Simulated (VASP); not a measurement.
# MgS (Niningerite) (Fm-3m) in VASP: notebook

The runs below take MgS (Niningerite) through single point, with LDA, PBEsol+D3(BJ), RPBE+D3(BJ), PBE.

All numbers are computed with VASP 6.6.1; they aren't measurements. Logs are shortened: lines on timing, memory, paths and dates and some standing lists are left out, and cuts for length are marked.

### 1 The cell of the first run

Symmetry: Fm-3m, No. 225, cubic system. The conventional cell has a = 5.097 Å, b = 5.097 Å, c = 5.097 Å, α = 90.00°, β = 90.00°, γ = 90.00°. S (site symmetry m-3m) has 6 Mg at 2.55 Å within 3.4 Å. Within 3.4 Å of Mg (site symmetry m-3m) lie 6 S at 2.55 Å.

### 2 Single point, LDA

INCAR

```
PREC = Accurate ; ENCUT = 600
EDIFF = 1E-6 ; ISMEAR = -1
SIGMA = 0.05 ; LREAL = F
LASPH = T ; NELM = 120
ALGO = Normal ; ISIF = 2
LWAVE = F ; LCHARG = F
NBANDS = 15 ; GGA_COMPAT = F
```

KPOINTS

```
regular mesh
0
Gamma
  9 9 9
```

POSCAR

```
MgS
1.0
    0.0000000000      2.5485401997      2.5485401997
    2.5485401997      0.0000000000      2.5485401997
    2.5485401997      2.5485401997      0.0000000000
S Mg
1 1
Direct
    0.5000000000      0.5000000000      0.5000000000
    0.0000000000      0.0000000000      0.0000000000
```

Potentials or basis: VASP PAW LDA potentials, release 64 (S, Mg_sv).

Run with:

```bash
$ cat potpaw_LDA.64/S/POTCAR potpaw_LDA.64/Mg_sv/POTCAR > POTCAR
$ mpirun -np 1 vasp_std > vasp.out
```

OUTCAR:

```text
PREC = Accurate
   ENCUT = 600
   EDIFF = 1E-6
   ISMEAR = -1
   LREAL = F
   LASPH = T
   NELM = 120
   ISIF = 2

 ion  position               nearest neighbor table
   1  0.500  0.500  0.500-
   2  0.000  0.000  0.000-

  LATTYP: Found a face centered cubic cell.
 ALAT       =     5.0970803994

  Lattice vectors:

 A1 = (   0.0000000000,   2.5485401997,   2.5485401997)
 A2 = (   2.5485401997,   0.0000000000,   2.5485401997)
 A3 = (   2.5485401997,   2.5485401997,   0.0000000000)

Analysis of symmetry for initial positions (statically):
[... 33 lines left out ...]
                                     Primitive cell

  volume of cell :      33.1058

  direct lattice vectors                    reciprocal lattice vectors
     0.000000000  2.548540200  2.548540200    -0.196190745  0.196190745  0.196190745
     2.548540200  0.000000000  2.548540200     0.196190745 -0.196190745  0.196190745
     2.548540200  2.548540200  0.000000000     0.196190745  0.196190745 -0.196190745

  length of vectors
     3.604180115  3.604180115  3.604180115     0.339812338  0.339812338  0.339812338

  position of ions in fractional coordinates (direct lattice)
[... 8 lines left out ...]
----------------------------------------------------------------------------------------

 KPOINTS: regular mesh

Automatic generation of k-mesh.
 Grid dimensions read from file:
 generate k-points for:    9    9    9

 Generating k-lattice:

  Cartesian coordinates                     Fractional coordinates (reciprocal lattice)
    -0.021798972  0.021798972  0.021798972     0.111111111  0.000000000  0.000000000
     0.021798972 -0.021798972  0.021798972     0.000000000  0.111111111  0.000000000
     0.021798972  0.021798972 -0.021798972     0.000000000  0.000000000  0.111111111

  Length of vectors
     0.037756926  0.037756926  0.037756926

  Shift w.r.t. Gamma in fractional coordinates (k-lattice)
     0.000000000  0.000000000  0.000000000

 Subroutine IBZKPT returns following result:
 ===========================================

 Found     35 irreducible k-points:

 Following reciprocal coordinates:
            Coordinates               Weight
  0.000000  0.000000  0.000000      1.000000
  0.111111  0.000000  0.000000      8.000000
  0.222222  0.000000  0.000000      8.000000
  0.333333  0.000000  0.000000      8.000000
  0.444444  0.000000  0.000000      8.000000
  0.111111  0.111111  0.000000      6.000000
[... 16 lines left out ...]
 -0.333333  0.333333  0.000000     12.000000
  0.444444  0.444444  0.000000      6.000000
 [... further k-points ...]
   k-points           NKPTS =     35   k-points in BZ     NKDIM =     35   number of bands    NBANDS=     15
   number of dos      NEDOS =    301   number of ions     NIONS =      2
   total plane-waves  NPLWV =  27000
   dimension x,y,z NGX =    30 NGY =   30 NGZ =   30
   dimension x,y,z NGXF=    60 NGYF=   60 NGZF=   60
   ions per type =               1   1
   NGX,Y,Z   is equivalent  to a cutoff of  13.84, 13.84, 13.84 a.u.
   NGXF,Y,Z  is equivalent  to a cutoff of  27.68, 27.68, 27.68 a.u.
 SYSTEM =  unknown system
   PREC   = accura    normal or accurate (medium, high low for compatibility)
   ISTART =      0    job   : 0-new  1-cont  2-samecut
   ICHARG =      2    charge: 1-file 2-atom 10-const
   ISPIN  =      1    spin polarized calculation?
   LNONCOLLINEAR =      F non collinear calculations
   LSORBIT =      F    spin-orbit coupling
   LASPH  =      T    aspherical Exc in radial PAW
   ENCUT  =  600.0 eV  44.10 Ry    6.64 a.u.   7.20  7.20  7.20*2*pi/ulx,y,z
   NELM   =    120;   NELMIN=  2; NELMDL= -5     # of ELM steps
   EDIFF  = 0.1E-05   stopping-criterion for ELM
   LREAL  =      F    real-space projection
   EDIFFG = 0.1E-04   stopping-criterion for IOM
   NSW    =      0    number of steps for IOM
   IBRION =     -1    ionic relax: 0-MD 1-quasi-New 2-CG
   NFREE  =      0    steps in history (QN), initial steepest desc. (CG)
   ISIF   =      2    stress and relaxation
   ISYM   =      2    0-nonsym 1-usesym 2-fastsym
   POTIM  = 0.5000    time-step for ionic-motion
   TEBEG  =    0.0;   TEEND  =   0.0 temperature during run
   PSTRESS=    0.0 pullay stress
   NELECT =      16.0000    total number of electrons
   NUPDOWN=      -1.0000    fix difference up-down
   EMIN   =  10.00;   EMAX   =-10.00  energy-range for DOS
   EFERMI =   0.00;   METHOD = LEGACY
   ISMEAR =    -1;   SIGMA  =   0.05  broadening in eV -4-tet -1-fermi 0-gaus
   EFERMI_NEDOS =   21; number of points for ismear=-14 and -15
   IALGO  =     38    algorithm
   IMIX   =      4    mixing-type and parameters
     AMIX     =   0.40;   BMIX     =  1.00
     AMIX_MAG =   1.60;   BMIX_MAG =  1.00
  volume/ion in A,a.u.               =      16.55       111.70
  Fermi-wavevector in a.u.,A,eV,Ry     =   1.284734  2.427796 22.456992  1.650542
  Thomas-Fermi vector in A             =   2.416910
   LORBIT       =      0    0 simple, 1 ext, 2 COOP (PROOUT), +10 PAW based schemes
   GGA     = CA    functional components
   LHFCALC =     F    Hartree Fock is set to
   AEXX    =    0.0000 exact exchange contribution
   IVDW    =     0    specifies the selected vdW correction
   LEPSILON=     F    determine dielectric tensor
   LRPA    =     F    only Hartree local field effects (RPA)
 non-spin polarized calculation
  energy-cutoff  :      600.00
  volume of cell :       33.11
 maximum number of plane-waves:      1125
 NGX is ok and might be reduce to    30
   NGX = 15   NGY = 15   NGZ = 15

 number of electron      15.9999998 magnetization

 Free energy of the ion-electron system (eV)
  ---------------------------------------------------
  ext. energy  EPLUGINS =         0.00000000
  ---------------------------------------------------
  free energy    TOTEN  =        -9.50445300 eV

  energy without entropy =       -9.50445300  energy(sigma->0) =       -9.50445300

 E-fermi :   5.0885     XC(G=0): -10.4371

 val. band max:        3.9957997563   @ k =   0.0000   0.0000   0.0000
 cond. band min:       6.8530102261   @ k =   0.4444   0.4444   0.0000
 fundamental gap:      2.8572104697
 Fermi energy:         5.0885334391

 k-point     1 :       0.0000    0.0000    0.0000
  band No.  band energies     occupation
      1     -69.7537      2.00000
      2     -37.2497      2.00000
      3     -37.2497      2.00000
      4     -37.2497      2.00000
      5      -9.0086      2.00000
      6       3.9958      2.00000
      7       3.9958      2.00000
      8       3.9958      2.00000
      9       8.0156      0.00000
     10      11.7818      0.00000
     11      11.7818      0.00000
     12      11.7818      0.00000
     13      14.3200      0.00000
     14      14.3200      0.00000
     15      16.4846      0.00000

 k-point     2 :       0.1111    0.0000    0.0000
  band No.  band energies     occupation
      1     -69.7539      2.00000
      2     -37.2509      2.00000
      3     -37.2499      2.00000
      4     -37.2499      2.00000
      5      -8.8742      2.00000
      6       3.0769      2.00000
      7       3.9018      2.00000
      8       3.9018      2.00000
      9       8.6856      0.00000
     10      11.5287      0.00000
     11      12.0206      0.00000
     12      12.0206      0.00000
     13      13.7621      0.00000
     14      13.7621      0.00000
     15      16.9421      0.00000

 k-point     3 :       0.2222    0.0000    0.0000
  band No.  band energies     occupation
      1     -69.7538      2.00000
      2     -37.2536      2.00000
      3     -37.2502      2.00000
      4     -37.2502      2.00000
      5      -8.4984      2.00000
      6       1.4035      2.00000
      7       3.6854      2.00000
      8       3.6854      2.00000
      9       9.0615      0.00000
     10      11.8943      0.00000
     11      11.8943      0.00000
     12      12.1467      0.00000
     13      13.9554      0.00000
     14      13.9554      0.00000
     15      16.2404      0.00000

 k-point     4 :       0.3333    0.0000    0.0000
  band No.  band energies     occupation
      1     -69.7535      2.00000
      2     -37.2566      2.00000
      3     -37.2506      2.00000
      4     -37.2506      2.00000
      5      -7.9842      2.00000
      6      -0.1418      2.00000
      7       3.4688      2.00000
      8       3.4688      2.00000
      9       8.7367      0.00000
     10      11.2496      0.00000
     11      11.2496      0.00000
     12      13.7565      0.00000
     13      15.5519      0.00000
     14      15.5519      0.00000
     15      15.6560      0.00000
[... 307 lines left out ...]
 k-point    22 :      -0.4444    0.3333    0.0000
  band No.  band energies     occupation
      1     -69.7535      2.00000
      2     -37.2570      2.00000
      3     -37.2545      2.00000
      4     -37.2525      2.00000
      5      -7.1272      2.00000
      6      -0.2338      2.00000
      7       0.9391      2.00000
      8       2.4559      2.00000
      9       7.7600      0.00000
     10      10.2390      0.00000
     11      13.9051      0.00000
     12      14.1174      0.00000
     13      16.7558      0.00000
     14      18.3099      0.00000
     15      20.9140      0.00000

 k-point    23 :      -0.3333    0.3333    0.0000
  band No.  band energies     occupation
      1     -69.7536      2.00000
      2     -37.2560      2.00000
      3     -37.2557      2.00000
      4     -37.2520      2.00000
      5      -7.1587      2.00000
      6       0.0443      2.00000
      7       0.3479      2.00000
      8       2.7280      2.00000
      9       8.3251      0.00000
     10      11.8409      0.00000
     11      12.9635      0.00000
     12      13.3716      0.00000
     13      15.9415      0.00000
     14      16.4977      0.00000
     15      21.0204      0.00000

 k-point    24 :       0.4444    0.4444    0.0000
  band No.  band energies     occupation
      1     -69.7534      2.00000
      2     -37.2578      2.00000
      3     -37.2530      2.00000
      4     -37.2530      2.00000
      5      -7.1638      2.00000
      6      -0.4700      2.00000
      7       2.1891      2.00000
      8       2.1891      2.00000
      9       6.8530      0.00000
     10       8.1087      0.00000
     11      16.0408      0.00000
     12      16.7982      0.00000
     13      17.3242      0.00000
     14      17.3242      0.00000
     15      20.5828      0.00000

 [... further k-points ...]
[... 5 lines left out ...]
  --------------------------------------------------------------------------------------
  -------------------------------------------------------------------------------------
  Total        0.3407026      0.3407026      0.3407026      0.0000000      0.0000000     -0.0000000
  in kB       16.4885160     16.4885160     16.4885160      0.0000000      0.0000000     -0.0000000
  external PRESSURE =      16.4885160 kB  Pullay stress =       0.0000000 kB

 VOLUME and BASIS-vectors are now :
 -----------------------------------------------------------------------------
  energy-cutoff  :      600.00
  volume of cell :       33.11
      direct lattice vectors                 reciprocal lattice vectors
     0.000000000  2.548540200  2.548540200    -0.196190745  0.196190745  0.196190745
     2.548540200  0.000000000  2.548540200     0.196190745 -0.196190745  0.196190745
     2.548540200  2.548540200  0.000000000     0.196190745  0.196190745 -0.196190745

 POSITION                                       TOTAL-FORCE (eV/Angst)
 -----------------------------------------------------------------------------------
      2.54854      2.54854      2.54854         0.000000      0.000000      0.000000
      0.00000      0.00000      0.00000         0.000000     -0.000000     -0.000000
 -----------------------------------------------------------------------------------
    total drift:                               -0.000000      0.000000      0.000000

  FREE ENERGIE OF THE ION-ELECTRON SYSTEM (eV)
  ---------------------------------------------------
  free  energy   TOTEN  =        -9.5044530002 eV

  energy  without entropy=       -9.5044530002  energy(sigma->0) =       -9.50445300
```

Wall time 16 s (1 thread of Intel Xeon Platinum 8375C at 2.90GHz (Ice Lake), shared host); peak memory 0.15 GiB.

Results:

| Quantity | Value |
| --- | --- |
| Free energy | -9.5045 eV |
| Pressure | 1.6 GPa |
| Band gap on the k mesh | 2.86 eV, indirect (least direct gap 4.02 eV) |

Levels at points of the mesh, in eV from the valence-band top:
```tsv
k point	band 6	band 7	band 8	band 9	band 10	band 11
(0.00, 0.00, 0.00)	0.00	0.00	0.00	4.02	7.79	7.79
```

Caveat: the cutoff is under 1.25 times the usual one of these potentials, so pressure, stress and relaxed cells hold a basis-set (Pulay) error.

### 3 Single point, PBEsol+D3(BJ)

This run uses another cell than the first one, of 17.61 Å³/atom, 1.064 times its volume.

INCAR

```
PREC = Accurate
ENCUT = 520
EDIFF = 1E-6
ISMEAR = 0
SIGMA = 0.1
LREAL = F
LASPH = T
NELM = 60
ALGO = Normal
ISIF = 2
LWAVE = F
LCHARG = F
GGA = PS
IVDW = 12
NBANDS = 11
```

KPOINTS

```
Automatic mesh
0
Gamma
  9 9 9
```

POSCAR

```
MgS
1.0
    0.0000000000      2.6016500000      2.6016500000
    2.6016500000      0.0000000000      2.6016500000
    2.6016500000      2.6016500000      0.0000000000
S Mg
1 1
Direct
    0.5000000000      0.5000000000      0.5000000000
    0.0000000000      0.0000000000      0.0000000000
```

Potentials or basis: VASP PAW PBE potentials, release 64 (S, Mg).

Run with:

```bash
$ cat potpaw_PBE.64/S/POTCAR potpaw_PBE.64/Mg/POTCAR > POTCAR
$ mpirun -np 1 vasp_std > vasp.out
```

It took 12 s on 1 thread of Intel Xeon 8259CL, shared host; peak memory 0.17 GiB.

The run converged. Its results:

| Item | Value |
| --- | --- |
| Free energy | -9.6748 eV |
| Pressure | -3.9 GPa |
| Band gap on the k mesh | 2.83 eV, indirect (least direct gap 3.59 eV) |
| Dispersion energy per atom | -0.301 eV |

Levels at points of the mesh, in eV from the valence-band top:
| k point | band 1 | band 2 | band 3 | band 4 | band 5 | band 6 | band 7 | band 8 | band 9 |
| --- | --- | --- | --- | --- | --- | --- | --- | --- | --- |
| (0.00, 0.00, 0.00) | -12.68 | 0.00 | 0.00 | 0.00 | 3.59 | 7.85 | 7.85 | 7.85 | 10.31 |

Caveat: the PAW data sets were made with another functional, which shifts forces and pressure a little. PBEsol gaps usually lie below the measured ones, often by a third to a half.

[end of part 1 of 2]

Follow-up:

A setting needs another look in one of the VASP runs behind these results (MgS, LDA, 9×9×9 mesh, Mg_sv). ENCUT = 600 eV leaves little margin over the default cutoff (ENMAX) of the Mg_sv potential. An incomplete basis shows most in the stress, where it acts as a false pressure (Pulay stress), and so also in a relaxed cell. The usual choice for stresses is about 1.3 times the largest ENMAX.

So the calculation was run again with this line in the INCAR, all else as before:

```
ENCUT = 650
```

|  | first run | second run |
| --- | --- | --- |
| pressure (GPa) | 1.65 | 1.50 |
| gap on the k mesh (eV) | 2.86 | 2.85 |

Here the changes are small in absolute terms, which could only be known by checking.

Both runs used VASP 6.6.1, the later one in a build with local bug fixes that don't change this comparison. The second took 7.4 s on one core of an Intel Xeon 6975P-C, on a shared host.
